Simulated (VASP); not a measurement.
# BaAs: structure and properties in VASP, part 3 of 3

What structure does BaAs take at this level, and what are its properties? The cell is invented: other elements were put on sites of a known structure type. It may not be a known or stable phase.

VASP 6.6.1, plane waves and PAW; the level of theory is named at each step.

So far. Step 5 (Band structure (PBE)): There is no gap at this level. Step 6 (Total and projected DOS (PBE)): The finer mesh and the other smearing move the Fermi level by -0.04 eV from the 5×5×5 run, a small shift, which tests the Fermi level alone. Of the states within 0.3 eV of the Fermi level, the largest shares in the PAW spheres are As p 36 % and Ba d 6 %. The rest lies in smaller channels or between the spheres.

**8. Band structure (r2SCAN)**

This step: r2SCAN; plane waves and PAW (Ba_sv, As); invented cell (VASP 6.6.1).

The mesh alone shows little of the dispersion and can miss band extrema, so KPOINTS_OPT adds a path through the symmetry points after the self-consistent cycle. r2SCAN adds the kinetic-energy density, costs more than a GGA and is run with LASPH.

File INCAR:

```
SYSTEM = BaAs
PREC = Accurate
ENCUT = 400
EDIFF = 1E-06
NELM = 100
ISMEAR = -1
SIGMA = 0.05
LREAL = .FALSE.
ALGO = Normal
METAGGA = R2SCAN
LASPH = .TRUE.
LORBIT = 11
LWAVE = .FALSE.
LCHARG = .FALSE.
```

File POSCAR:

```
BaAs
1.0
    4.0445829706      0.0000000000      0.0000000000
    0.0000000000      4.0445829706      0.0000000000
    0.0000000000      0.0000000000      4.0445829706
Ba As
1 1
Direct
    0.0000000000      0.0000000000      0.0000000000
    0.5000000000      0.5000000000      0.5000000000
```

File KPOINTS:

```
Automatic mesh
0
Gamma
5 5 5
0 0 0
```

File KPOINTS_OPT:

```
Line mode
16
Line-mode
Reciprocal
  0.00000000   0.00000000   0.00000000 GAMMA
  0.00000000   0.50000000   0.00000000 X

  0.00000000   0.50000000   0.00000000 X
  0.50000000   0.50000000   0.00000000 M

  0.50000000   0.50000000   0.00000000 M
  0.00000000   0.00000000   0.00000000 GAMMA

  0.00000000   0.00000000   0.00000000 GAMMA
  0.50000000   0.50000000   0.50000000 R

  0.50000000   0.50000000   0.50000000 R
  0.00000000   0.50000000   0.00000000 X

  0.50000000   0.50000000   0.00000000 M
  0.50000000   0.50000000   0.50000000 R
```

The projector-augmented-wave data sets are Ba_sv and As (PBE family, release 64).

Launch:

```console
$ mpirun -np 1 vasp_std
```

The log of the run:

```text
[banner, memory and clock lines left out]
running    1 mpi-ranks, on    1 nodes
 distrk:  each k-point on    1 cores,    1 groups
 distr:  one band on    1 cores,    1 groups

 POSCAR found type information on POSCAR BaAs
 POSCAR found :  2 types and       2 ions
|                                                                             |
|               ----> ADVICE to this user running VASP <----                  |
|                                                                             |
|     You enforced a specific xc type in the INCAR file but a different       |
|     [... a line on the potential file left out ...]
|     I HOPE YOU KNOW WHAT YOU ARE DOING!                                     |
|                                                                             |

 LDA part: xc-table for (None), standard interpolation
 POSCAR, INCAR and KPOINTS ok, starting setup
 FFT: planning ... GRIDC
 FFT: planning ... GRID_SOFT
 FFT: planning ... GRID
 WAVECAR not read
 entering main loop
       N       E                     dE             d eps       ncg     rms          rms(c)
DAV:   1     0.321911576228E+02    0.32191E+02   -0.55255E+03   220   0.942E+02
DAV:   2    -0.421446782443E+02   -0.74336E+02   -0.70855E+02   264   0.180E+02
DAV:   3    -0.463602140736E+02   -0.42155E+01   -0.41796E+01   284   0.462E+01
[... 7 lines left out ...]
DAV:  11    -0.431096561247E+02   -0.46562E-04   -0.15773E-04   274   0.973E-02    0.129E-02
DAV:  12    -0.431096585735E+02   -0.24488E-05   -0.67282E-06   274   0.230E-02    0.317E-03
DAV:  13    -0.431096589252E+02   -0.35171E-06   -0.10442E-06   160   0.873E-03
   1 F= -.43109659E+02 E0= -.43104226E+02  d E =-.108654E-01
 Start KPOINTS_OPT (optional k-point list driver)
k-point batch [1-10\96]
       N       E                     dE             ncg
DAV:   1    -0.364799184876E+03   -0.11262E+04      220
DAV:   2    -0.114344994952E+04   -0.77865E+03      267
DAV:   3    -0.118424749639E+04   -0.40798E+02      283
DAV:   4    -0.118503692180E+04   -0.78943E+00      303
DAV:   5    -0.118505275339E+04   -0.15832E-01      319
DAV:   6    -0.118505282322E+04   -0.69833E-04      303
DAV:   7    -0.118505282399E+04   -0.76932E-06      265
[...]
k-point batch [91-96\96]
       N       E                     dE             ncg
DAV:   1     0.138734047013E+04   -0.32906E+04      132
DAV:   2     0.104073313905E+04   -0.34661E+03      181
DAV:   3     0.102930942198E+04   -0.11424E+02      184
DAV:   4     0.102911512170E+04   -0.19430E+00      182
DAV:   5     0.102911382148E+04   -0.13002E-02      184
DAV:   6     0.102911381225E+04   -0.92344E-05      191
DAV:   7     0.102911381221E+04   -0.38930E-07      117
```

Wall time 2.5 min (1 MPI rank of AMD EPYC 7R43, shared host); peak memory 0.13 GiB.

OUTCAR, selected parts (step 8):

```text
   NELECT =      15.0000    total number of electrons

 E-fermi :   2.6569

 k-point     1 :       0.0000    0.0000    0.0000
[... 4 lines left out ...]
      4     -10.4887      2.00000
      5      -7.6313      2.00000
      6       3.1910      0.00005
      7       3.1910      0.00005
      8       3.1910      0.00005
      9       3.8949      0.00000
     10       3.8949      0.00000
    ...

  Total       -0.1343508     -0.1343508     -0.1343508     -0.0000000     -0.0000000     -0.0000000
  in kB       -3.2533410     -3.2533410     -3.2533410     -0.0000000     -0.0000000     -0.0000000
  external PRESSURE =      -3.2533410 kB  Pullay stress =       0.0000000 kB

  FREE ENERGIE OF THE ION-ELECTRON SYSTEM (eV)
  ---------------------------------------------------
  free  energy   TOTEN  =       -43.1096589252 eV

  energy  without entropy=      -43.0987934998  energy(sigma->0) =      -43.10422621

[... 9 parts as in an earlier step ...]

[... 9 further parts left out ...]
```

The PAW data sets were made with PBE, which is usual practice but a small mismatch for other functionals.

This step gave:

```
SCF cycles              : 13
bands                   : 11
irreducible k-points    : 10
free energy (TOTEN)     : -43.11 eV
energy at zero smearing : -43.10 eV
Fermi energy            : 2.657 eV
pressure                : -0.3253 GPa
```

Electronic bands along the path, in eV, zero at the Fermi level; # counts the bands kept, so #1 is VASP's band 6:

| point | #1 | #2 | #3 | #4 |
| --- | --- | --- | --- | --- |
| Γ | 0.53 | 0.53 | 0.53 | 1.24 |
| 0.47 of the way | -1.50 | 0.20 | 0.20 | 1.59 |
| X | -2.93 | -0.18 | -0.18 | 2.20 |
| 0.53 of the way | -2.14 | -0.93 | 0.29 | 2.49 |
| M | -1.32 | -1.32 | 0.87 | 1.82 |
| 0.47 of the way | -1.75 | -0.89 | 0.24 | 2.56 |
| Γ | 0.53 | 0.53 | 0.53 | 1.24 |
| 0.47 of the way | -1.11 | -1.11 | -1.01 | 3.49 |
| R | -2.60 | -2.60 | -2.60 | 6.64 |
| 0.47 of the way | -2.04 | -1.77 | -0.61 | 3.68 |
| X | -2.93 | -0.18 | -0.18 | 2.20 |
| jump to M | -1.32 | -1.32 | 0.87 | 1.82 |
| 0.53 of the way | -2.09 | -2.09 | -1.48 | 3.67 |
| R | -2.60 | -2.60 | -2.60 | 6.64 |

Of the projections kept (Ba, As), the largest for each band there; the rest of the weight can lie on other orbitals:

| point | #1 | #2 | #3 | #4 |
| --- | --- | --- | --- | --- |
| Γ | As 0.94 | As 0.94 | As 0.94 | Ba 0.96 |
| X | As 0.74 | As 0.76 | As 0.76 | Ba 1.00 |
| M | As 0.82 | As 0.82 | As 1.00 | Ba 0.95 |
| Γ | As 0.94 | As 0.94 | As 0.94 | Ba 0.96 |
| R | As 0.69 | As 0.69 | As 0.69 | Ba 0.73 |
| X | As 0.74 | As 0.76 | As 0.76 | Ba 1.00 |

The electronic bands as a text plot (rows in eV, shown from -2.9 to 1.2 only):

```
    1.2 |                         *
    1.0 |
    0.8 |              ***
    0.6 |             *
    0.5 |**          *    **    ****                      *
    0.3 |  **       *       ****
    0.1 |    *     *                                  *
   -0.1 |     ** **             *   *                * **  *
   -0.2 | *     **             **    *              *    *
   -0.4 |         *           *     *                   *
   -0.6 |                             *                *
   -0.8 |  *       *         * *     * *              *     *
   -0.9 |           *       *         ****         *
   -1.1 |            *    **  *         *
   -1.3 |             ****                *          *
   -1.5 |   *         *  *               *        *       *  *
   -1.6 |                    *             *        *      *
   -1.8 |            *    ***                               *
   -2.0 |                                 * *      *          *
   -2.1 |    *      *                      *     *****       *
   -2.3 |                                   **  *             **
   -2.5 |     *    *                         *****    *        **
   -2.7 |         *                                    *        *
   -2.8 |      ***                                      **
         Γ      X      M          Γ            R        X|M     R
```

At these settings, which differ from those of the relaxation, the cell is under a tension of 0.3 GPa.

**9. Band structure (TB-mBJ)**

This step: TB-mBJ; plane waves and PAW (Ba_sv, As); invented cell (VASP 6.6.1).

Levels along the symmetry lines show where the bands peak and cross; KPOINTS_OPT computes them in the converged potential. TB-mBJ is a local potential fitted to gaps: it costs far less than a hybrid but gives no energy.

INCAR, as its differences from that of step 8:

```diff
@@ -4,3 +4,3 @@
 EDIFF = 1E-06
-NELM = 100
+NELM = 150
 ISMEAR = -1
@@ -9,3 +9,3 @@
 ALGO = Normal
-METAGGA = R2SCAN
+METAGGA = MBJ
 LASPH = .TRUE.
```

POSCAR is that of step 8.

KPOINTS is that of step 8.

KPOINTS_OPT is that of step 8.

Launch:

```console
$ mpirun -np 1 vasp_std
```

The log of the run:

```text
[banner, memory and clock lines left out]
running    1 mpi-ranks, on    1 nodes
[...]
[... a notice as in an earlier step ...]

 LDA part: xc-table for (None), standard interpolation
 POSCAR, INCAR and KPOINTS ok, starting setup
[...]
entering main loop
       N       E                     dE             d eps       ncg     rms          rms(c)
DAV:   1     0.583212696011E+03    0.58321E+03   -0.54261E+03   220   0.916E+02
DAV:   2     0.510548641858E+03   -0.72664E+02   -0.69397E+02   261   0.179E+02
DAV:   3     0.506262310881E+03   -0.42863E+01   -0.42446E+01   297   0.454E+01
DAV:   4     0.506188802483E+03   -0.73508E-01   -0.73359E-01   292   0.564E+00
[...]
DAV:   8     0.506646406914E+03    0.35892E+00   -0.27244E-01   238   0.472E+00    0.206E+00
DAV:   9     0.507593126221E+03    0.94672E+00   -0.30388E-01   241   0.525E+00    0.120E+00
DAV:  10     0.507779859527E+03    0.18673E+00   -0.17380E-01   232   0.432E+00    0.103E+00
[... 130 further cycles ...]
DAV: 141     0.487288056097E+03    0.60908E+02   -0.12322E+03   229   0.274E+02    0.167E+01
DAV: 142     0.497600168064E+03    0.10312E+02   -0.61249E+02   273   0.208E+02    0.582E+01
DAV: 143     0.507831380645E+03    0.10231E+02   -0.39192E+02   297   0.113E+02    0.400E+00
DAV: 144     0.508856023566E+03    0.10246E+01   -0.38779E+01   244   0.611E+01    0.768E+00
[...]
DAV: 148     0.509331742149E+03   -0.25202E-01   -0.12519E+00   259   0.115E+01    0.111E+01
DAV: 149     0.509030751336E+03   -0.30099E+00   -0.40131E-01   247   0.582E+00    0.114E+01
DAV: 150     0.509110343282E+03    0.79592E-01   -0.10739E-01   255   0.288E+00
|                                                                             |
|           W    W    AA    RRRRR   N    N  II  N    N   GGGG   !!!           |
|           W    W   A  A   R    R  NN   N  II  NN   N  G    G  !!!           |
|           W    W  A    A  R    R  N N  N  II  N N  N  G       !!!           |
|           W WW W  AAAAAA  RRRRR   N  N N  II  N  N N  G  GGG   !            |
|           WW  WW  A    A  R   R   N   NN  II  N   NN  G    G                |
|           W    W  A    A  R    R  N    N  II  N    N   GGGG   !!!           |
|                                                                             |
|     The electronic self-consistency was not achieved in the given           |
|     number of steps (NELM). The forces and other quantities evaluated       |
|     might not be reliable so examine the results carefully. If you find     |
|     spurious results, we suggest increasing NELM, if you were close to      |
|     convergence or switching to a different ALGO or adjusting the           |
|     density mixing parameters otherwise.                                    |
|                                                                             |

   1 F= 0.50911034E+03 E0= 0.50911712E+03  d E =-.135631E-01
 Start KPOINTS_OPT (optional k-point list driver)
k-point batch [1-10\96]
       N       E                     dE             ncg
DAV:   1     0.120523123675E+03   -0.64089E+03      220
DAV:   2    -0.774411167816E+03   -0.89493E+03      275
DAV:   3    -0.845303049558E+03   -0.70892E+02      327
DAV:   4    -0.846502832226E+03   -0.11998E+01      274
DAV:   5    -0.846542836853E+03   -0.40005E-01      294
DAV:   6    -0.846544222563E+03   -0.13857E-02      306
DAV:   7    -0.846544247239E+03   -0.24676E-04      310
DAV:   8    -0.846544247364E+03   -0.12495E-06      202
[...]
k-point batch [91-96\96]
       N       E                     dE             ncg
DAV:   1     0.168604697212E+04   -0.29919E+04      132
DAV:   2     0.127226109338E+04   -0.41379E+03      178
DAV:   3     0.124557299344E+04   -0.26688E+02      191
DAV:   4     0.124514866434E+04   -0.42433E+00      168
DAV:   5     0.124514117205E+04   -0.74923E-02      156
DAV:   6     0.124514104656E+04   -0.12550E-03      168
DAV:   7     0.124514104354E+04   -0.30159E-05      159
DAV:   8     0.124514104345E+04   -0.87578E-07      120
```

It took 4 min on 1 MPI rank; peak memory 0.12 GiB.

Parts of OUTCAR (step 9):

```text
 k-point     1 :       0.0000    0.0000    0.0000
  band No.  band energies     occupation
      1     -22.6183      2.00000
      2      -7.1242      2.00000
      3      -7.1242      2.00000
      4      -7.1242      2.00000
      5      -4.1503      2.00000
      6       5.7409      0.00017
      7       5.7409      0.00017
      8       5.7409      0.00017
      9       8.0516      0.00000
     10       8.0516      0.00000
    ...

  Total       77.4722482     77.4722482     77.4722482     -0.0000000     -0.0000000      0.0000000
  in kB     1876.0114918   1876.0114918   1876.0114918     -0.0000000     -0.0000000      0.0000000
  external PRESSURE =    1876.0114918 kB  Pullay stress =       0.0000000 kB

 POSITION                                       TOTAL-FORCE (eV/Angst)
 -----------------------------------------------------------------------------------
      0.00000      0.00000      0.00000         0.000000      0.000000      0.000000
      2.02229      2.02229      2.02229         0.000000      0.000000      0.000000
 -----------------------------------------------------------------------------------
    total drift:                               -0.000000      0.000000      0.000000

  FREE ENERGIE OF THE ION-ELECTRON SYSTEM (eV)
  ---------------------------------------------------
  free  energy   TOTEN  =       509.1103432820 eV

  energy  without entropy=      509.1239063322  energy(sigma->0) =      509.11712481

[... 8 parts as in an earlier step ...]

[... 11 further parts left out ...]
[key lines of the parts left out:]
E-fermi :   5.2733
```

EDIFF was not reached within NELM cycles, so the run counts as unconverged.

**10. Density of states (PBE), changed input**

This step: PBE; plane waves and PAW (Ba_sv, As); invented cell (VASP 6.6.1).

Here the states are counted by energy and projected on the atoms. Some settings are moved from the usual, to see what they do.

File INCAR:

```
SYSTEM = BaAs
PREC = Accurate
ENCUT = 400
EDIFF = 1E-06
NELM = 100
ISMEAR = 0
SIGMA = 0.02
LREAL = .FALSE.
ALGO = Normal
GGA = PE
LORBIT = 11
LWAVE = .FALSE.
LCHARG = .FALSE.
NEDOS = 2001
BMIX = 0.5
```

POSCAR is that of step 9.

File KPOINTS:

```
Automatic mesh
0
Gamma
2 2 2
0 0 0
```

Launch:

```console
$ mpirun -np 1 vasp_std
```

The log of the run:

```text
[... set-up lines as in an earlier step ...]
 entering main loop
       N       E                     dE             d eps       ncg     rms          rms(c)
DAV:   1     0.636240455803E+02    0.63624E+02   -0.52640E+03    88   0.908E+02
DAV:   2    -0.422795023231E+01   -0.67852E+02   -0.64912E+02   103   0.176E+02
DAV:   3    -0.767427375018E+01   -0.34463E+01   -0.34172E+01   100   0.427E+01
[... 5 lines left out ...]
DAV:   9    -0.763125537133E+01   -0.52813E-03   -0.77992E-04   106   0.249E-01    0.448E-02
DAV:  10    -0.763129913199E+01   -0.43761E-04   -0.10113E-04   105   0.832E-02    0.783E-03
DAV:  11    -0.763129997808E+01   -0.84609E-06   -0.50712E-06   104   0.123E-02
   1 F= -.76313000E+01 E0= -.76293717E+01  d E =-.385656E-02
```

Wall time 4 s (1 MPI rank); peak memory 0.11 GiB.

Parts of OUTCAR (step 10):

```text
   k-points           NKPTS =      4   k-points in BZ     NKDIM =      4   number of bands    NBANDS=     11

   NELECT =      15.0000    total number of electrons

 E-fermi :   3.4611

 k-point     1 :       0.0000    0.0000    0.0000
  band No.  band energies     occupation
    ...
      4      -9.9056      2.00000
      5      -6.9184      2.00000
      6       3.4550      1.33333
      7       3.4550      1.33333
      8       3.4550      1.33333
      9       3.7305      0.00000
     10       3.7305      0.00000
     11       5.9834      0.00000

  Total        0.5826337      0.5826337      0.5826337      0.0000000      0.0000000      0.0000000
  in kB       14.1086322     14.1086322     14.1086322      0.0000000      0.0000000      0.0000000
  external PRESSURE =      14.1086322 kB  Pullay stress =       0.0000000 kB

  FREE ENERGIE OF THE ION-ELECTRON SYSTEM (eV)
  ---------------------------------------------------
  free  energy   TOTEN  =        -7.6312999781 eV

  energy  without entropy=       -7.6274434201  energy(sigma->0) =       -7.62937170

[... 7 parts as in an earlier step ...]

[... 8 further parts left out ...]
```

The run converged; its settings lie outside those of the reference runs, so its numbers are set aside.

Against the sound run on this cell (total and projected DOS (PBE)) the energy at zero smearing moves by +254.1 meV an atom and the pressure by +1.59 GPa.

Settings moved from the usual: BMIX = 0.5, ISMEAR = 0, SIGMA = 0.02 and k-mesh = 2×2×2.

The mesh holds 4 irreducible points against 20. BMIX acts on the way to self-consistency or on speed; a fully converged result doesn't depend on them, though slow mixing can meet EDIFF with the stress still off.

**11. Results**

```yaml
relaxed_volume: 33.08 Å³/atom
relaxed_conventional_cell_a_b_c: 4.045, 4.045, 4.045 Å
space_group_after_relaxing_within_0p02_a: Pm-3m (No. 221)
band_gap: none, a metal
dos_at_the_fermi_level: 4.29 states/eV/cell
band_gap_r2scan: none, a metal
```

What this shows: With PBE, BaAs relaxes to 33.08 Å³/atom in space group Pm-3m (held by the symmetry of the run) and comes out as a metal. Not obtained: band structure (TB-mBJ), because the run did not converge. Band structure (PBE): Of the bands kept, 3 cross the Fermi level on this path. Band structure (r2SCAN): Of the bands kept, 3 cross the Fermi level on this path. The other levels ran on the cell relaxed with PBE, and without spin-orbit coupling unless named. Spin-orbit coupling is left out, and with elements this heavy it would split and shift bands near the Fermi level. The k-sampling is coarse for a metal, so the Fermi level, pressures and the shape of the cell carry errors. With an odd electron count and no spin the cell is a metal by construction. No search among competing phases was made. All values are for a static lattice at zero temperature.

**Going back to the run that failed**

The band run in step 9 didn't reach self-consistency in the 150 steps that NELM allowed. Late in its longest cycle it stood at:

```text
DAV: 148     0.509331742149E+03   -0.25202E-01   -0.12519E+00   259   0.115E+01    0.111E+01
DAV: 149     0.509030751336E+03   -0.30099E+00   -0.40131E-01   247   0.582E+00    0.114E+01
DAV: 150     0.509110343282E+03    0.79592E-01   -0.10739E-01   255   0.288E+00
```

VASP says so:

```text
 -----------------------------------------------------------------------------
|                                                                             |
|           W    W    AA    RRRRR   N    N  II  N    N   GGGG   !!!           |
|           W    W   A  A   R    R  NN   N  II  NN   N  G    G  !!!           |
|           W    W  A    A  R    R  N N  N  II  N N  N  G       !!!           |
|           W WW W  AAAAAA  RRRRR   N  N N  II  N  N N  G  GGG   !            |
|           WW  WW  A    A  R   R   N   NN  II  N   NN  G    G                |
|           W    W  A    A  R    R  N    N  II  N    N   GGGG   !!!           |
|                                                                             |
|     The electronic self-consistency was not achieved in the given           |
|     number of steps (NELM). The forces and other quantities evaluated       |
|     might not be reliable so examine the results carefully. If you find     |
|     spurious results, we suggest increasing NELM, if you were close to      |
|     convergence or switching to a different ALGO or adjusting the           |
|     density mixing parameters otherwise.                                    |
|                                                                             |
 -----------------------------------------------------------------------------
```

The first run and the new tries:

| run | outcome | wall time |
| --- | --- | --- |
| first run | not converged after 150 cycles | 4 min |
| the same settings | stopped with an error | 37 s |
| gentler mixing of the density and more electronic steps | not converged after 500 cycles | 3.1 min |
| the data sets Ba_sv_GW + As_GW at 520 eV and more electronic steps | converged after 45 cycles | 30 s |

The first run was on 1 MPI rank of AMD EPYC 7R43 (Zen 3), shared host. The new runs used another build of VASP 6.6.1, on 4 MPI ranks of AMD EPYC (Zen 4) in a virtual machine, shared host. The input that worked differs from the first in these lines:

```diff
-ENCUT = 400
+ENCUT = 520
-NELM = 150
+NELM = 300
+KPAR = 4
```

KPAR shares the k points among the ranks. Started by `mpirun -np 4 vasp_std`, it ends with:

```text
DAV:  43     0.506018595195E+03    0.35473E-05   -0.14245E-10   110   0.313E-04    0.103E-05
DAV:  44     0.506018598002E+03    0.28065E-05   -0.10131E-10   110   0.237E-04    0.625E-06
DAV:  45     0.506018598021E+03    0.18896E-07   -0.68231E-11   110   0.220E-04
   1 F= 0.50601860E+03 E0= 0.50602514E+03  d E =-.130918E-01
```

Among its results: no gap. The run that converged has the data sets Ba_sv_GW and As_GW in place of Ba_sv and As. Gentler mixing on the first data sets didn't help. The new run's energies have another zero than those of runs on the first data sets.

[Lines on the potential files, build, host, timing and source positions are cut from VASP's logs without a mark.]

[Logs are printed without paths, hosts, clocks, repeated set-up lines and the standing remarks that a program may print on its own settings, such as how far it seeks lower states.]

[Hosts, paths, dates, database ids (printed as entryN), source tags and the programs' standing remarks are cut or masked in the printed files.]
